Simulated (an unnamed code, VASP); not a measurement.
# TiTeS (1T-TiSTe, 2 layers, AB): VASP beside the unnamed code, part 2 of 2

One calculation is typed for both programs; each brings its own data sets. How far apart do they land? Of the first pair: The structure shown is the start of the unnamed-code relaxation below; VASP solves that cell, so the two are compared at the walk's first step.

VASP 6.6.1 and the unnamed code.

So far: Set-up; the unnamed code: relaxation, r2SCAN with D4.

### Step 3. VASP: single point, r2SCAN with D4, start cell, pair 1

Level of this step: r2SCAN with D4, no spin polarisation; plane waves and PAW (Te, Ti_sv, S) (VASP).

The same cell, functional, mesh and smearing now go to VASP, with its own data sets.

Lines of VASP's logs that name or quote its potential files are left out.

The input, INCAR:

```
SYSTEM = TiTeS
PREC = Accurate
ENCUT = 440
EDIFF = 1E-06
NELM = 300
ISMEAR = -1
SIGMA = 0.05
LREAL = .FALSE.
ALGO = Normal
METAGGA = R2SCAN
IVDW = 13
VDW_S6 = 1
VDW_S8 = 0.6018749
VDW_A1 = 0.51559235
VDW_A2 = 5.77342911
LASPH = .TRUE.
NBANDS = 30
LORBIT = 11
LWAVE = .FALSE.
LCHARG = .FALSE.
ISIF = 2
LDIPOL = .TRUE.
IDIPOL = 3
DIPOL = 0.5 0.5 0.502
LVHAR = .TRUE.
GGA_COMPAT = .FALSE.
NELMDL = -8
LMIXTAU = .TRUE.
KPAR = 2
AMIX = 0.1
BMIX = 1E-04
```

The input, POSCAR:

```
TiTeS
1.0
    3.5800000000      0.0000000000      0.0000000000
   -1.7900000000      3.1003710000      0.0000000000
    0.0000000000      0.0000000000     50.7934990000
Te Ti S
2 2 2
Direct
    0.6666666667      0.3333333333      0.4026105782
    0.0000000000      0.0000000000      0.5310078953
    0.0000000000      0.0000000000      0.4409556821
    0.3333333333      0.6666666667      0.5693530190
    0.3333333333      0.6666666667      0.4689920850
    0.6666666667      0.3333333333      0.5973894218
```

The input, KPOINTS:

```
Automatic mesh
0
Gamma
9 9 1
0 0 0
```

Potentials, in the order of the species: Te, Ti_sv and S (PBE family, release 64).

Launch:

```console
> mpirun -np 2 vasp_std
```

Numbers of over 12 decimals in the logs are rounded to 6 here.

What it wrote:

```text
[banner, memory and clock lines left out]
running    2 mpi-ranks, on    1 nodes
 distrk:  each k-point on    1 cores,    2 groups
 distr:  one band on    1 cores,    1 groups

 POSCAR found type information on POSCAR TeTiS
 POSCAR found :  3 types and       6 ions
|                                                                             |
|               ----> ADVICE to this user running VASP <----                  |
|                                                                             |
|     You enforced a specific xc type in the INCAR file but a different       |
|     [... a line on the potential file left out ...]
|     I HOPE YOU KNOW WHAT YOU ARE DOING!                                     |
|                                                                             |

 LDA part: xc-table for (None), standard interpolation
|                                                                             |
|           W    W    AA    RRRRR   N    N  II  N    N   GGGG   !!!           |
|           W    W   A  A   R    R  NN   N  II  NN   N  G    G  !!!           |
|           W    W  A    A  R    R  N N  N  II  N N  N  G       !!!           |
|           W WW W  AAAAAA  RRRRR   N  N N  II  N  N N  G  GGG   !            |
|           WW  WW  A    A  R   R   N   NN  II  N   NN  G    G                |
|           W    W  A    A  R    R  N    N  II  N    N   GGGG   !!!           |
|                                                                             |
|     One of the lattice vectors is very long (>50 A), but AMIN is rather     |
|     large. This can spoil convergence since charge sloshing might occur     |
|     along the long lattice vector. If problems with convergence are         |
|     observed, try to decrease AMIN to a smaller value (e.g. 0.01).          |
|     Note: This warning only applies if the self-consistency cycle is        |
|     used.                                                                   |
|                                                                             |

 POSCAR, INCAR and KPOINTS ok, starting setup
 FFT: planning ... GRIDC
 FFT: planning ... GRID_SOFT
 FFT: planning ... GRID
 WAVECAR not read
 entering main loop
       N       E                     dE             d eps       ncg     rms          rms(c)
DAV:   1     0.326486612163E+03    0.32649E+03   -0.19216E+04   912   0.109E+03
DAV:   2    -0.556102505688E+02   -0.38210E+03   -0.37415E+03   982   0.304E+02
DAV:   3    -0.108926975940E+03   -0.53317E+02   -0.52861E+02  1046   0.107E+02
DAV:   4    -0.115200611134E+03   -0.62736E+01   -0.62504E+01  1168   0.328E+01
DAV:   5    -0.115742584880E+03   -0.54197E+00   -0.54187E+00   988   0.697E+00
DAV:   6    -0.115748960281E+03   -0.63754E-02   -0.63750E-02  1042   0.122E+00
DAV:   7    -0.115749145995E+03   -0.18571E-03   -0.18571E-03  1104   0.187E-01
DAV:   8    -0.115749151448E+03   -0.54526E-05   -0.54524E-05  1034   0.297E-02    0.185E+01
DAV:   9    -0.103545729307E+03    0.12203E+02   -0.62110E+00   996   0.205E+01    0.153E+01
DAV:  10    -0.100587344754E+03    0.29584E+01   -0.12620E+01  1054   0.256E+01    0.122E+01
DAV:  11    -0.119258638925E+03   -0.18671E+02   -0.10093E+02  1088   0.295E+01    0.314E+01
DAV:  12    -0.101038414237E+03    0.18220E+02   -0.79658E+01  1050   0.436E+01    0.137E+01
DAV:  13    -0.102620731369E+03   -0.15823E+01   -0.18020E+01   886   0.141E+01    0.126E+01
DAV:  14    -0.100196078074E+03    0.24247E+01   -0.69037E+00  1026   0.220E+01    0.674E+00
[...]
DAV:  39    -0.993716254879E+02    0.33423E-05   -0.92959E-06   796   0.161E-02    0.178E-01
DAV:  40    -0.993715151319E+02    0.11036E-03   -0.11320E-04  1036   0.481E-02    0.137E-01
DAV:  41    -0.993714496148E+02    0.65517E-04   -0.18537E-04  1050   0.598E-02    0.606E-02
DAV:  42    -0.993714489968E+02    0.61799E-06   -0.42128E-05  1144   0.255E-02    0.330E-02
DAV:  43    -0.993714503926E+02   -0.13958E-05   -0.25225E-06   658   0.998E-03    0.308E-02
DAV:  44    -0.993714479877E+02    0.24048E-05   -0.56388E-06   572   0.126E-02    0.312E-02
DAV:  45    -0.993714431810E+02    0.48067E-05   -0.39853E-05   952   0.283E-02    0.148E-02
DAV:  46    -0.993714438413E+02   -0.66025E-06   -0.76827E-06   694   0.115E-02
   1 F= -.99961237E+02 E0= -.99949144E+02  d E =-.241864E-01
```

OUTCAR, selected parts (step 3):

```text
ion  position               nearest neighbor table
   1  0.667  0.333  0.403-   3 2.84   3 2.84   3 2.84
   2  0.000  0.000  0.531-   4 2.84   4 2.84   4 2.84
   3  0.000  0.000  0.441-   5 2.51   5 2.51   5 2.51   1 2.84   1 2.84   1 2.84
   4  0.333  0.667  0.569-   6 2.51   6 2.51   6 2.51   2 2.84   2 2.84   2 2.84
   5  0.333  0.667  0.469-   3 2.51   3 2.51   3 2.51
   6  0.667  0.333  0.597-   4 2.51   4 2.51   4 2.51

  LATTYP: Found a hexagonal cell.
 ALAT       =     3.5800000000
 C/A-ratio  =    14.1881282123

 Subroutine GETGRP returns: Found  6 space group operations
 (whereof  6 operations were pure point group operations)

The static configuration has the point symmetry C_3v.

 Found     12 irreducible k-points:

   k-points           NKPTS =     12   k-points in BZ     NKDIM =     12   number of bands    NBANDS=     30

   dimension x,y,z NGX =    24 NGY =   24 NGZ =  350
   dimension x,y,z NGXF=    48 NGYF=   48 NGZF=  700

   ENCUT  =  440.0 eV  32.34 Ry    5.69 a.u.   6.12  6.12 86.87*2*pi/ulx,y,z

   NELECT =      48.0000    total number of electrons

 k-points in reciprocal lattice and weights: Automatic mesh
   0.00000000  0.00000000  0.00000000       0.012
   0.11111111  0.00000000  0.00000000       0.074
   0.22222222  0.00000000  0.00000000       0.074
   0.33333333  0.00000000  0.00000000       0.074
   0.44444444  0.00000000  0.00000000       0.074
   0.11111111  0.11111111  0.00000000       0.074
   0.22222222  0.11111111  0.00000000       0.148
   0.33333333  0.11111111  0.00000000       0.148
   0.44444444  0.11111111  0.00000000       0.074
   0.22222222  0.22222222  0.00000000       0.074
   0.33333333  0.22222222  0.00000000       0.148
   0.33333333  0.33333333  0.00000000       0.025

 dipolmoment           0.000000      0.000000      0.056234 electrons x Angstroem

 average (electrostatic) potential at core
       1-101.5124       2-101.4795       3 -88.9734       4 -88.9862       5 -96.7647
       6 -96.6750

 E-fermi :  -2.3545

 k-point     1 :       0.0000    0.0000    0.0000
  band No.  band energies     occupation
    ...
     16      -4.9443      2.00000
     17      -4.9443      2.00000
     18      -4.8676      2.00000
     19      -4.8676      2.00000
     20      -3.9396      2.00000
     21      -1.9408      0.00051
     22      -1.9408      0.00051
     23      -1.9186      0.00033
     24      -1.9186      0.00033
     25      -1.5689      0.00000
    ...

 k-point     2 :       0.1111    0.0000    0.0000
  band No.  band energies     occupation
    ...
     20      -3.7897      2.00000
     21      -2.8646      1.99993
     22      -2.7734      1.99954
     23      -2.3670      1.12409
     24      -2.3104      0.58534
     25      -1.8119      0.00004
     26      -1.7780      0.00002
     27      -1.2215      0.00000
     28      -1.1341      0.00000
     29      -1.1325      0.00000
    ...

 k-point     3 :       0.2222    0.0000    0.0000
  band No.  band energies     occupation
    ...
     20      -4.5388      2.00000
     21      -4.1219      2.00000
     22      -3.7636      2.00000
     23      -2.8231      1.99983
     24      -2.7526      1.99930
     25      -2.0625      0.00580
     26      -1.9713      0.00094
     27      -1.1550      0.00000
     28      -1.0164      0.00000
     29      -0.9514      0.00000
    ...

  DFT-D4 for vdW energy calculation

  Edisp (eV):   -0.58979

  Total      -3.53443    -3.53443    -7.62850     0.00000     0.00000     0.00000
  in kB     -10.04441   -10.04441   -21.67929     0.00000     0.00000     0.00000
  external pressure =      -13.92 kB  Pullay stress =        0.00 kB

  energy-cutoff  :      440.00
  volume of cell :      563.77
      direct lattice vectors                 reciprocal lattice vectors
     3.580000000  0.000000000  0.000000000     0.279329609  0.161271022  0.000000000
    -1.790000000  3.100371000  0.000000000     0.000000000  0.322542044  0.000000000
     0.000000000  0.000000000 50.793499000     0.000000000  0.000000000  0.019687559

 POSITION                                       TOTAL-FORCE (eV/Angst)
 -----------------------------------------------------------------------------------
      1.79000      1.03346     20.45000        -0.000000      0.000000      0.837703
      0.00000      0.00000     26.97175        -0.000000      0.000000      0.845638
      0.00000      0.00000     22.39768         0.000000      0.000000      0.767835
     -0.00000      2.06691     28.91943        -0.000000      0.000000      0.977277
     -0.00000      2.06691     23.82175         0.000000     -0.000000     -1.697505
      1.79000      1.03346     30.34350         0.000000      0.000000     -1.730947
 -----------------------------------------------------------------------------------
    total drift:                                0.000001     -0.000002      0.000329

  FREE ENERGIE OF THE ION-ELECTRON SYSTEM (eV)
  ---------------------------------------------------
  free  energy   TOTEN  =       -99.9612371018 eV

  energy  without entropy=      -99.9370507445  energy(sigma->0) =      -99.94914392

 vacuum level on the upper side and lower side of the slab         3.294         2.377

 total charge
# of ion       s       p       d       tot
------------------------------------------
    1        1.397   2.004   0.038   3.438
    2        1.404   1.986   0.040   3.430
    3        2.160   6.128   1.748  10.036
    4        2.162   6.130   1.739  10.031
    5        1.340   2.371   0.000   3.711
    6        1.341   2.362   0.000   3.704
--------------------------------------------------
tot          9.804  20.982   3.564  34.350

[... 3 further parts left out ...]
```

### Step 4. Comparison

Known differences besides the potentials themselves: VASP keeps PBE cores, the unnamed code makes them for the functional; the unnamed code cuts the interaction across the vacuum, VASP repeats the sheet with a dipole correction (LDIPOL); the data sets hold 68 valence electrons in the unnamed code (on its default PAW (the set named soft_2) files) and 48 in VASP; the cutoff is 500 eV in the unnamed code and 440 eV in VASP; in our runs with r2SCAN, forces from VASP's data set Ti_sv part from the unnamed code's all-electron ones, so neither program is the reference here. Total energies have different zeros and are not compared.

Forces (eV/Å; atoms numbered as in POSCAR):

```csv
atom,"unnamed code x, y, z","VASP x, y, z"
Te1,"0.000, 0.000, 0.849","0.000, 0.000, 0.838"
Te2,"0.000, 0.000, 0.854","0.000, 0.000, 0.846"
Ti3,"0.000, 0.000, 0.774","0.000, 0.000, 0.768"
Ti4,"0.000, 0.000, 0.990","0.000, 0.000, 0.977"
S5,"0.000, 0.000, -1.715","0.000, 0.000, -1.698"
S6,"0.000, 0.000, -1.752","0.000, 0.000, -1.731"
```

The forces differ by 7.9 meV/Å r.m.s., which is 1.1 % of the r.m.s. force of 0.701 eV/Å (both taken over all components). Where the cell holds vacuum, a pressure given here is an average over it and none of the material.

### Step 5. The unnamed code: relaxation, r2SCAN with D4

This run makes the geometry at which the two programs are then compared.

The structure compared here is the end of the unnamed-code relaxation.

This is the run of step 2 again, met here at its other cell.

### Step 6. VASP: single point, r2SCAN with D4, relaxed cell, pair 2

The same cell, functional, mesh and smearing now go to VASP, with its own data sets.

INCAR is that of step 3.

The input, POSCAR:

```
TiTeS
1.0
    3.5944765620      0.0000000000      0.0000000000
   -1.7972382810      3.1129080160      0.0000000000
    0.0000000000      0.0000000000     50.7934986580
Te Ti S
2 2 2
Direct
    0.6666666667      0.3333333333      0.4049498615
    0.0000000000      0.0000000000      0.5335458500
    0.0000000000      0.0000000000      0.4417116906
    0.3333333333      0.6666666667      0.5703975595
    0.3333333333      0.6666666667      0.4655974428
    0.6666666667      0.3333333333      0.5941063054
```

KPOINTS is that of step 3.

Launch:

```console
> mpirun -np 2 vasp_std
```

What it wrote:

```text
[banner, memory and clock lines left out]
running    2 mpi-ranks, on    1 nodes
[...]
[... a notice as in an earlier step ...]

 LDA part: xc-table for (None), standard interpolation
 [... a notice as in an earlier step ...]

 POSCAR, INCAR and KPOINTS ok, starting setup
[...]
entering main loop
       N       E                     dE             d eps       ncg     rms          rms(c)
DAV:   1     0.337070409114E+03    0.33707E+03   -0.19323E+04   896   0.109E+03
DAV:   2    -0.538668769706E+02   -0.39094E+03   -0.38167E+03   970   0.307E+02
DAV:   3    -0.108441157238E+03   -0.54574E+02   -0.54035E+02  1068   0.109E+02
DAV:   4    -0.115074824549E+03   -0.66337E+01   -0.66057E+01  1122   0.336E+01
[...]
DAV:  50    -0.997933212923E+02    0.65187E-05   -0.18821E-05   920   0.255E-02    0.742E-02
DAV:  51    -0.997933185966E+02    0.26957E-05   -0.59530E-06   640   0.121E-02    0.660E-02
DAV:  52    -0.997933194843E+02   -0.88768E-06   -0.16083E-06   460   0.102E-02
   1 F= -.10038707E+03 E0= -.10038037E+03  d E =-.134128E-01
```

From OUTCAR (step 6):

```text
  Edisp (eV):   -0.59375

  Total       0.12242     0.12242     0.09151     0.00000     0.00000     0.00000
  in kB       0.34510     0.34510     0.25796     0.00000     0.00000     0.00000
  external pressure =        0.32 kB  Pullay stress =        0.00 kB

 POSITION                                       TOTAL-FORCE (eV/Angst)
 -----------------------------------------------------------------------------------
      1.79724      1.03764     20.56882         0.000000     -0.000000     -0.002719
      0.00000      0.00000     27.10066         0.000000      0.000000     -0.003858
      0.00000      0.00000     22.43608         0.000000      0.000000     -0.025072
     -0.00000      2.07527     28.97249         0.000000      0.000000     -0.029312
     -0.00000      2.07527     23.64932        -0.000000     -0.000000      0.030910
      1.79724      1.03764     30.17674        -0.000000     -0.000000      0.030052
 -----------------------------------------------------------------------------------
    total drift:                               -0.000000      0.000000     -0.011164

  FREE ENERGIE OF THE ION-ELECTRON SYSTEM (eV)
  ---------------------------------------------------
  free  energy   TOTEN  =      -100.3870734319 eV

  energy  without entropy=     -100.3736605850  energy(sigma->0) =     -100.38036701

[... 1 part as in an earlier step ...]

[... 2 further parts left out ...]
[key lines of the parts left out:]
E-fermi :  -2.1731
```

### Step 7. Comparison

What differs besides the data sets and the points named for the pairs above, as far as they apply: the data sets hold 68 valence electrons in the unnamed code (on its default PAW (the set named soft_2) files) and 48 in VASP. Total energies have different zeros and are not compared.

The largest component of a force difference here is 33 meV/Å. VASP's last cycles still show a density residual of 7e-03, so its state may not be settled. Where the cell holds vacuum, a pressure given here is an average over it and none of the material.

### Step 8. Results

| Quantity | Value |
| --- | --- |
| r.m.s. force difference (single point, r2SCAN with D4, start cell, pair 1) | 1.1 % of the r.m.s. force |
| r.m.s. force difference (single point, r2SCAN with D4, relaxed cell, pair 2) | 14 meV/Å |

**Reading.** The r.m.s. force difference is 14 meV/Å (single point, r2SCAN with D4, relaxed cell, pair 2), beyond the 12 meV/Å picked in this series as the mark of a large difference. The data sets hold unlike numbers of valence electrons (68 in the unnamed code and 48 in VASP), so part of the differences may come from the potentials. What causes the difference of the single point, r2SCAN with D4, relaxed cell, pair 2 pair stays open here. VASP runs on this material, other cells and data sets included, that failed, at least at their first try: single point, r2SCAN (not converged). Such differences can come from data sets, numerical settings and the points named under the comparisons, not from the functional's error against experiment.

[Lines on the potential files, build, host, timing and source positions are cut from VASP's logs without a mark.]

[Logs are printed without paths, hosts, clocks, repeated set-up lines and the standing remarks that a program may print on its own settings, such as how far it seeks lower states.]

[Hosts, paths, dates, database ids (printed as entryN), source tags and the programs' standing remarks are cut or masked in the printed files.]

[VASP runs that did not converge can be left out without a line of their own.]
